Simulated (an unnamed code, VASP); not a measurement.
# Cross-check of WAu (W-Au-Au-W stack, (100) layers) between VASP and the unnamed code

One calculation is typed for both programs; each brings its own data sets. How far apart do they land? The cell is taken from a series of runs on this material, whose earlier steps may have relaxed, scaled, displaced or heated it; both programs get it as it stands.

Main program and level: unnamed code; plane waves, with VASP 6.6.1 beside it; PBE.

## (1) The structure

The cell holds 4 atoms: 2 W and 2 Au. Its edges and angles: a = 2.681 Å, b = 2.681 Å, c = 37.456 Å, α = 90.0°, β = 90.0°, γ = 90.0°. It derives from WAu. Vacuum lies along c.

Coordinates:

```xyz
4
Lattice="2.6809 0.0000 0.0000 0.0000 2.6809 0.0000 0.0000 0.0000 37.4565" Properties=species:S:1:pos:R:3
W     0.0000    0.0000    5.1404
W     1.3405    1.3405   11.9796
Au    1.3405    1.3405    7.3344
Au    0.0000    0.0000    9.7856
```

## (2) VASP: zone-centre phonons, PBE

Second derivatives magnify differences that forces hide, and they need a tight electronic threshold.

Lines of VASP's logs that name or quote its potential files are left out.

Contents of INCAR:

```
SYSTEM = WAu
PREC = Accurate
ENCUT = 600
EDIFF = 1E-08
NELM = 120
ISMEAR = 1
SIGMA = 0.2
LREAL = .FALSE.
ALGO = Normal
GGA = PE
NBANDS = 23
LASPH = .TRUE.
LORBIT = 11
LWAVE = .FALSE.
LCHARG = .FALSE.
ISIF = 2
LDIPOL = .TRUE.
IDIPOL = 3
DIPOL = 0.5 0.5 0.229
LVHAR = .TRUE.
IBRION = 8
GGA_COMPAT = .FALSE.
NELMDL = -8
KPAR = 2
```

Contents of POSCAR:

```
WAu
1.0
    2.6809381127      0.0000000000      0.0000000000
    0.0000000000      2.6809381127      0.0000000000
    0.0000000000      0.0000000000     37.4564816519
W Au
2 2
Direct
    0.0000000000      0.0000000000      0.1372357253
    0.5000000000      0.5000000000      0.3198280257
    0.5000000000      0.5000000000      0.1958113556
    0.0000000000      0.0000000000      0.2612523954
```

Contents of KPOINTS:

```
Automatic mesh
0
Gamma
6 6 1
0 0 0
```

Potentials, in the order of the species: W and Au (PBE family, release 64).

Started as:

```
$ mpirun -np 2 vasp_std
```

Numbers of over 12 decimals in the logs are rounded to 6 here.

What it wrote:

```text
[banner, memory and clock lines left out]
running    2 mpi-ranks, on    1 nodes
 distrk:  each k-point on    1 cores,    2 groups
 distr:  one band on    1 cores,    1 groups

 POSCAR found type information on POSCAR W Au
 POSCAR found :  2 types and       4 ions
 LDA part: xc-table for (Slater+PW92), standard interpolation
 POSCAR, INCAR and KPOINTS ok, starting setup
 FFT: planning ... GRIDC
 FFT: planning ... GRID_SOFT
 FFT: planning ... GRID
 WAVECAR not read
 entering main loop
       N       E                     dE             d eps       ncg     rms          rms(c)
DAV:   1     0.235401154281E+03    0.23540E+03   -0.13599E+04   460   0.128E+03
DAV:   2    -0.985362784379E+01   -0.24525E+03   -0.22894E+03   658   0.243E+02
DAV:   3    -0.298885854573E+02   -0.20035E+02   -0.18371E+02   601   0.689E+01
DAV:   4    -0.305550275240E+02   -0.66644E+00   -0.65958E+00   586   0.129E+01
DAV:   5    -0.305765788293E+02   -0.21551E-01   -0.21465E-01   681   0.203E+00
DAV:   6    -0.305772167808E+02   -0.63795E-03   -0.63724E-03   637   0.311E-01
DAV:   7    -0.305772323624E+02   -0.15582E-04   -0.15571E-04   698   0.415E-02
DAV:   8    -0.305772326136E+02   -0.25121E-06   -0.25107E-06   677   0.526E-03    0.246E+01
DAV:   9    -0.292565257893E+02    0.13207E+01   -0.12838E+01   563   0.333E+01    0.198E+01
DAV:  10    -0.286840006853E+02    0.57253E+00   -0.93556E+00   572   0.232E+01    0.429E+00
DAV:  11    -0.280949211443E+02    0.58908E+00   -0.43540E+00   536   0.197E+01    0.448E+00
DAV:  12    -0.279782287304E+02    0.11669E+00   -0.41970E-01   534   0.555E+00    0.136E+00
DAV:  13    -0.279629928111E+02    0.15236E-01   -0.11174E-01   573   0.244E+00    0.358E-01
DAV:  14    -0.279626799548E+02    0.31286E-03   -0.17400E-02   511   0.121E+00    0.259E-01
[...]
DAV:  25    -0.279623319527E+02   -0.14036E-05   -0.44121E-08   366   0.496E-04    0.142E-04
DAV:  26    -0.279623329782E+02   -0.10255E-05   -0.27060E-08   336   0.483E-04    0.156E-04
DAV:  27    -0.279623333150E+02   -0.33680E-06   -0.60188E-09   335   0.191E-04    0.744E-05
DAV:  28    -0.279623336262E+02   -0.31126E-06   -0.62713E-09   300   0.141E-04    0.264E-05
DAV:  29    -0.279623337554E+02   -0.12917E-06   -0.19663E-09   300   0.118E-04    0.530E-05
DAV:  30    -0.279623337935E+02   -0.38083E-07   -0.13548E-12   279   0.534E-05    0.137E-05
DAV:  31    -0.279623338125E+02   -0.18997E-07    0.18813E-10   286   0.309E-05    0.934E-06
DAV:  32    -0.279623338160E+02   -0.34988E-08    0.29742E-10   286   0.214E-05
   1 F= -.27962334E+02 E0= -.27962305E+02  d E =-.857896E-04
 Linear response reoptimize wavefunctions to high precision
DAV:   1    -0.279623338173E+02   -0.13201E-08    0.30222E-10   279   0.107E-05
DAV:   2    -0.279623338173E+02    0.47294E-10    0.31452E-10   279   0.519E-06
 Linear response DOF=           4
 Linear response progress:
  Degree of freedom:   1/  4
       N       E                     dE             d eps       ncg     rms          rms(c)
RMM:   1    -0.110500517428E+00   -0.11050E+00   -0.79342E-02  1170   0.136E+00
RMM:   2    -0.109955279759E+00    0.54524E-03   -0.12007E-03  1108   0.158E-01    0.149E-01
RMM:   3    -0.109037205241E+00    0.91807E-03   -0.36444E-04  1084   0.820E-02    0.861E-02
RMM:   4    -0.108546868332E+00    0.49034E-03   -0.50282E-04  1118   0.995E-02    0.171E-02
RMM:   5    -0.108662703638E+00   -0.11584E-03   -0.43877E-05  1242   0.249E-02    0.529E-02
RMM:   6    -0.108571773037E+00    0.90931E-04   -0.25786E-05  1225   0.199E-02    0.154E-03
RMM:   7    -0.108569540544E+00    0.22325E-05   -0.10669E-06  1283   0.374E-03    0.103E-03
RMM:   8    -0.108567559995E+00    0.19805E-05   -0.67490E-08  1274   0.101E-03    0.774E-04
RMM:   9    -0.108564427808E+00    0.31322E-05   -0.10461E-08  1270   0.526E-04    0.278E-04
RMM:  10    -0.108562592794E+00    0.18350E-05   -0.11716E-08  1300   0.224E-04    0.756E-05
RMM:  11    -0.108562581914E+00    0.10880E-07    0.34601E-08  1351   0.715E-05    0.452E-05
RMM:  12    -0.108562567244E+00    0.14669E-07    0.18673E-09  1317   0.551E-05    0.162E-05
RMM:  13    -0.108562577613E+00   -0.10368E-07    0.54966E-08  1379   0.264E-05    0.505E-06
RMM:  14    -0.108562585213E+00   -0.76002E-08    0.42939E-09  1376   0.160E-05    0.217E-06
 first order change of Fermi-energy  -0.17425E-02
 force on displaced ion       1 direction 1 :  -2.082   0.000  -0.004
 Linear response progress:
  Degree of freedom:   2/  4
       N       E                     dE             d eps       ncg     rms          rms(c)
RMM:   1    -0.217436646012E+00   -0.21744E+00    0.75538E-01  1315   0.370E+00
RMM:   2    -0.238347993688E+00   -0.20911E-01   -0.54586E-02   718   0.141E+00    0.132E+00
RMM:   3    -0.563736412262E+01   -0.53990E+01   -0.22154E+00   999   0.478E+00    0.119E+01
RMM:   4    -0.156825884768E+00    0.54805E+01   -0.16010E+00   778   0.417E+00    0.242E-01
RMM:   5    -0.153430429686E+00    0.33955E-02   -0.65443E-03   701   0.466E-01    0.108E-01
RMM:   6    -0.153581109832E+00   -0.15068E-03   -0.49549E-04   736   0.939E-02    0.419E-02
RMM:   7    -0.153625521211E+00   -0.44411E-04   -0.92467E-05   766   0.352E-02    0.309E-02
RMM:   8    -0.153726716364E+00   -0.10120E-03   -0.13434E-05   762   0.192E-02    0.151E-02
RMM:   9    -0.153744140943E+00   -0.17425E-04   -0.39334E-06   758   0.102E-02    0.503E-03
RMM:  10    -0.153778431577E+00   -0.34291E-04    0.21495E-06   763   0.475E-03    0.406E-03
RMM:  11    -0.153807543161E+00   -0.29112E-04   -0.45187E-06   779   0.298E-03    0.234E-03
RMM:  12    -0.153823990541E+00   -0.16447E-04   -0.42101E-06   775   0.201E-03    0.108E-03
RMM:  13    -0.153837656208E+00   -0.13666E-04    0.21355E-06   789   0.121E-03    0.654E-04
RMM:  14    -0.153846873868E+00   -0.92177E-05    0.15409E-06   799   0.914E-04    0.389E-04
RMM:  15    -0.153850249730E+00   -0.33759E-05    0.10450E-07   830   0.658E-04    0.114E-04
RMM:  16    -0.153850728176E+00   -0.47845E-06    0.36205E-08   797   0.291E-04    0.722E-05
RMM:  17    -0.153850783199E+00   -0.55022E-07   -0.48316E-07   805   0.195E-04    0.378E-05
RMM:  18    -0.153850563646E+00    0.21955E-06   -0.17453E-08   819   0.124E-04    0.454E-05
RMM:  19    -0.153849942205E+00    0.62144E-06    0.26755E-07   811   0.744E-05    0.383E-05
RMM:  20    -0.153849605764E+00    0.33644E-06    0.11109E-07   802   0.410E-05    0.203E-05
RMM:  21    -0.153849308763E+00    0.29700E-06    0.11290E-07   801   0.302E-05    0.503E-06
RMM:  22    -0.153849260752E+00    0.48011E-07    0.37070E-08   804   0.154E-05    0.470E-06
RMM:  23    -0.153849208855E+00    0.51897E-07    0.84100E-08   771   0.152E-05    0.540E-07
RMM:  24    -0.153849207571E+00    0.12836E-08    0.83544E-08   732   0.106E-05    0.671E-07
 first order change of Fermi-energy   0.12718E+00
 force on displaced ion       1 direction 3 :   0.000  -0.000  -2.654
 Linear response progress:
  Degree of freedom:   3/  4
       N       E                     dE             d eps       ncg     rms          rms(c)
RMM:   1    -0.270188247713E+00   -0.27019E+00   -0.23615E-01  1263   0.320E+00
RMM:   2    -0.268776155337E+00    0.14121E-02   -0.31360E-03  1112   0.372E-01    0.110E-01
RMM:   3    -0.268092170574E+00    0.68398E-03   -0.48447E-04  1145   0.115E-01    0.549E-02
RMM:   4    -0.267729728521E+00    0.36244E-03   -0.50505E-04  1197   0.108E-01    0.184E-02
RMM:   5    -0.267737464445E+00   -0.77359E-05   -0.26954E-05  1249   0.224E-02    0.281E-02
RMM:   6    -0.267618912207E+00    0.11855E-03   -0.18929E-05  1175   0.232E-02    0.590E-03
RMM:   7    -0.267570330057E+00    0.48582E-04   -0.56703E-06  1231   0.126E-02    0.118E-03
RMM:   8    -0.267560027044E+00    0.10303E-04   -0.81280E-08  1298   0.233E-03    0.902E-04
RMM:   9    -0.267551468103E+00    0.85589E-05    0.32127E-08  1274   0.811E-04    0.296E-04
RMM:  10    -0.267547853417E+00    0.36147E-05    0.23855E-07  1300   0.498E-04    0.727E-05
RMM:  11    -0.267547434187E+00    0.41923E-06    0.89744E-07  1338   0.146E-04    0.327E-05
RMM:  12    -0.267547356094E+00    0.78093E-07    0.19542E-08  1402   0.531E-05    0.825E-06
RMM:  13    -0.267547325221E+00    0.30873E-07   -0.35358E-08  1420   0.313E-05    0.584E-06
RMM:  14    -0.267547378603E+00   -0.53382E-07    0.13940E-08  1409   0.283E-05    0.110E-06
RMM:  15    -0.267547399009E+00   -0.20406E-07   -0.14388E-08  1361   0.231E-05    0.471E-07
RMM:  16    -0.267547399354E+00   -0.34473E-09    0.12750E-09   873   0.216E-05    0.221E-07
 first order change of Fermi-energy  -0.31382E-03
 force on displaced ion       3 direction 1 :  -1.913   0.000  -0.002
 Linear response progress:
  Degree of freedom:   4/  4
       N       E                     dE             d eps       ncg     rms          rms(c)
RMM:   1    -0.504530251184E+00   -0.50453E+00    0.23026E+00  1306   0.672E+00
RMM:   2    -0.654005244406E+00   -0.14947E+00   -0.24628E-01   712   0.239E+00    0.240E+00
RMM:   3    -0.197240923178E+02   -0.19070E+02   -0.78536E+00  1013   0.897E+00    0.231E+01
RMM:   4    -0.366274443765E+00    0.19358E+02   -0.56441E+00   832   0.780E+00    0.540E-01
RMM:   5    -0.341802544992E+00    0.24472E-01   -0.29294E-02   666   0.101E+00    0.184E-01
RMM:   6    -0.343222779196E+00   -0.14202E-02   -0.32049E-03   728   0.201E-01    0.174E-01
RMM:   7    -0.342858357550E+00    0.36442E-03   -0.39035E-04   761   0.625E-02    0.925E-02
RMM:   8    -0.343004688511E+00   -0.14633E-03   -0.14177E-04   772   0.478E-02    0.153E-02
RMM:   9    -0.342993824288E+00    0.10864E-04   -0.43122E-07   775   0.115E-02    0.123E-02
RMM:  10    -0.343017029050E+00   -0.23205E-04   -0.98851E-06   760   0.788E-03    0.980E-03
RMM:  11    -0.343023828873E+00   -0.67998E-05   -0.14103E-05   773   0.436E-03    0.726E-03
RMM:  12    -0.343034542122E+00   -0.10713E-04   -0.15338E-05   810   0.349E-03    0.318E-03
RMM:  13    -0.343067221235E+00   -0.32679E-04   -0.74925E-06   832   0.360E-03    0.126E-03
RMM:  14    -0.343084859747E+00   -0.17639E-04   -0.82630E-06   791   0.174E-03    0.985E-04
[...]
RMM:  18    -0.343092567826E+00    0.40991E-06   -0.39473E-07   806   0.178E-04    0.989E-05
RMM:  19    -0.343091894938E+00    0.67289E-06   -0.22405E-07   803   0.128E-04    0.598E-05
RMM:  20    -0.343091114099E+00    0.78084E-06   -0.69186E-08   817   0.104E-04    0.706E-05
RMM:  21    -0.343090601901E+00    0.51220E-06    0.19292E-08   800   0.538E-05    0.450E-05
RMM:  22    -0.343090313947E+00    0.28795E-06   -0.32922E-08   819   0.444E-05    0.160E-05
RMM:  23    -0.343090177505E+00    0.13644E-06   -0.38187E-08   836   0.288E-05    0.389E-06
RMM:  24    -0.343090125574E+00    0.51931E-07   -0.43656E-08   823   0.213E-05    0.158E-06
RMM:  25    -0.343090118251E+00    0.73227E-08    0.70131E-09   785   0.161E-05    0.993E-07
 first order change of Fermi-energy  -0.12046E+00
 force on displaced ion       3 direction 3 :  -0.000   0.000 -11.179
 Linear response finished
```

## A fault in the set-up: the dipole correction in a response run

The input of VASP's phonon run in step 2 combines linear response (IBRION = 8) with the dipole correction (LDIPOL). VASP doesn't warn of that, but in this version the combination can spoil the modes that move atoms along the normal.

The rerun leaves the dipole correction out. Changes to INCAR:

```diff
-LDIPOL = .TRUE.
-IDIPOL = 3
-DIPOL = 0.5 0.5 0.229
-LVHAR = .TRUE.
-KPAR = 2
+KPAR = 4
```

KPAR shares the k points among the ranks. Before and after:

| run | LDIPOL |
| --- | --- |
| first run | on |
| rerun | off |
| finite displacements | on |

The modes in cm⁻¹, with imaginary ones negative and each column sorted, so that a row need not be the same vibration throughout:

| no. | first run | rerun | finite displacements |
| --- | --- | --- | --- |
| 1 | -61.1 | -4.3 | -0.1 |
| 2 | -4.3 | -4.3 | -0.1 |
| 3 | -4.3 | -0.1 | 0.0 |
| 4 | -0.1 | -0.1 | 2.0 |
| 5 | -0.1 | 0.0 | 2.0 |
| 6 | 57.3 | 57.3 | 57.3 |
| 7 | 74.1 | 74.1 | 74.5 |
| 8 | 74.1 | 74.1 | 74.5 |
| 9 | 77.2 | 77.2 | 77.2 |
| 10 | 77.2 | 77.2 | 77.2 |
| 11 | 126.9 | 120.5 | 120.5 |
| 12 | 151.9 | 126.9 | 126.9 |

Finite displacements (IBRION = 6) are an independent check, and do work with the dipole correction. Row by row, the rerun and that check differ by at most 4.3 cm⁻¹. The first run was on 2 MPI ranks of AMD EPYC 9R45 (Zen 5), shared host. The new runs used another build of VASP 6.6.1, on 4 MPI ranks of AMD EPYC (Zen 4) in a virtual machine, shared host.

Row by row, the first run and the rerun differ most at no. 1 (-61.1 against -4.3 cm⁻¹), no. 11 (126.9 against 120.5 cm⁻¹) and no. 12 (151.9 against 126.9 cm⁻¹). The new values replace the first ones. The other numbers above are still those of the first settings.

(Continued in part 2 of 2.)

[Lines on the potential files, build, host, timing and source positions are cut from VASP's logs without a mark.]

[Logs are printed without paths, hosts, clocks, repeated set-up lines and the standing remarks that a program may print on its own settings, such as how far it seeks lower states.]

[Hosts, paths, dates, database ids (printed as entryN), source tags and the programs' standing remarks are cut or masked in the printed files.]

[VASP runs that did not converge can be left out without a line of their own.]
